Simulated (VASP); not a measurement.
The system is AlAs5.

```xyz
6
Lattice="5.9341 0.0000 0.0000 -2.9671 5.1391 0.0000 0.0000 0.0000 5.3360" Properties=species:S:1:pos:R:3 pbc="T T T"
Al    0.0000    0.0000    2.6680
As   -0.9926    1.7192    0.0000
As    1.9745    3.4199    0.0000
As    1.9852    0.0000    0.0000
As    2.9671    1.7130    2.6680
As    0.0000    3.4261    2.6680
```

The cell was built from a structure type or drawn by symmetry, and may not be a known phase.

```yaml
Program: VASP 6.6.1
Task: relaxation of cell and atoms
Functional: PBE
Potentials_or_basis: VASP PAW PBE potentials, release 64 (Al, As)
Cutoff: 600 eV
k_mesh: 3 × 3 × 4
Occupations: gaussian, width 0.1 eV
Spin: no spin polarisation
```

At the start: pressure -12.9 GPa; volume 27.12 Å³/atom.

**Question.** How do energy, volume and symmetry change on relaxing?

**Answer.** Over 16 steps the energy falls by 538.8 meV/atom and the volume is 19.62 Å³/atom (-27.7 %); space group P-62m (No. 189, to 0.1 Å) before and after.

The path:
```csv
step,energy change (eV),largest force (eV/Å),pressure (GPa),volume (Å³)
1,0.0000,0.2588,-12.88,162.73
2,-2.7939,0.5000,-2.49,116.58
3,-2.8270,0.4897,-0.16,112.83
4,-2.8266,0.4873,0.43,111.95
5,-2.8779,0.5916,0.62,111.64
6,-2.9997,0.4775,1.83,110.64
7,-3.0052,0.9931,7.27,108.36
8,-3.0433,0.4109,2.73,110.11
9,-3.0965,0.0576,4.18,109.26
10,-3.1261,0.0223,3.85,110.16
11,-3.1723,0.4755,3.37,112.84
12,-3.2030,0.3148,2.18,114.34
13,-3.2265,0.0272,-0.46,117.99
14,-3.2273,0.0227,-0.06,117.42
15,-3.2293,0.0260,-0.08,117.49
16,-3.2326,0.0298,-0.14,117.71
```

Final structure:
```
Al As
1.0
     5.09918    0.00000    0.00000
    -2.54959    4.41602    0.00000
     0.00000    0.00000    5.22750
Al As
1 5
Direct
  0.00000 0.00000 0.50000
  0.00000 0.29023 0.00000
  0.70977 0.70977 0.00000
  0.29023 0.00000 0.00000
  0.66667 0.33333 0.50000
  0.33333 0.66667 0.50000
```

Caveat: the k points lie up to 0.47 Å⁻¹ apart in the final cell; the volume moved by over 15 % at a fixed basis, so the end points are rough; the highest band isn't always empty, so the run may have too few bands.

Time and hardware: the PBE cell relaxation behind this (6 atoms in its input) needed 6.1 min of wall time on one MPI rank of Intel Xeon Platinum 8488C (Sapphire Rapids). The command was `mpirun -np 1 vasp_std > vasp.out`. The host was shared with other jobs.

Refining the calculation:

There is a warning in the output of the VASP run above:

```
Your highest band is occupied at some k-points! Unless you are
performing a calculation for an insulator or semiconductor, without
unoccupied bands, you have included TOO FEW BANDS!! Please increase
the parameter NBANDS in file INCAR to ensure that the highest band
is unoccupied at all k-points. It is always recommended to include
a few unoccupied bands to accelerate the convergence of
molecular-dynamics runs (even for insulators or semiconductors),
since the presence of unoccupied bands improves wavefunction
prediction and helps to suppress 'band-crossings'.
```

With 18 bands the highest one wasn't always empty. A run without an empty band can't tell whether further states should be occupied, and if they should, its results are off.

So the calculation was run again with this line in the INCAR, and nothing else changed:

```
NBANDS = 26
```

The warning no longer appears.

|  | first run | second run |
| --- | --- | --- |
| relaxed volume per atom (Å³) | 19.62 | 19.62 |
| relaxed length of the first cell vector (Å) | 5.099 | 5.100 |
| relaxed length of the third cell vector (Å) | 5.227 | 5.227 |

Here the values hardly move, which could only be known by checking. The table's cell vectors are those of the input file, which needn't be the axes named or drawn above.

Both runs used VASP 6.6.1, the later one in a build with local bug fixes. The second took 5.7 min on one core of an Intel Xeon 6975P-C, on a shared host.
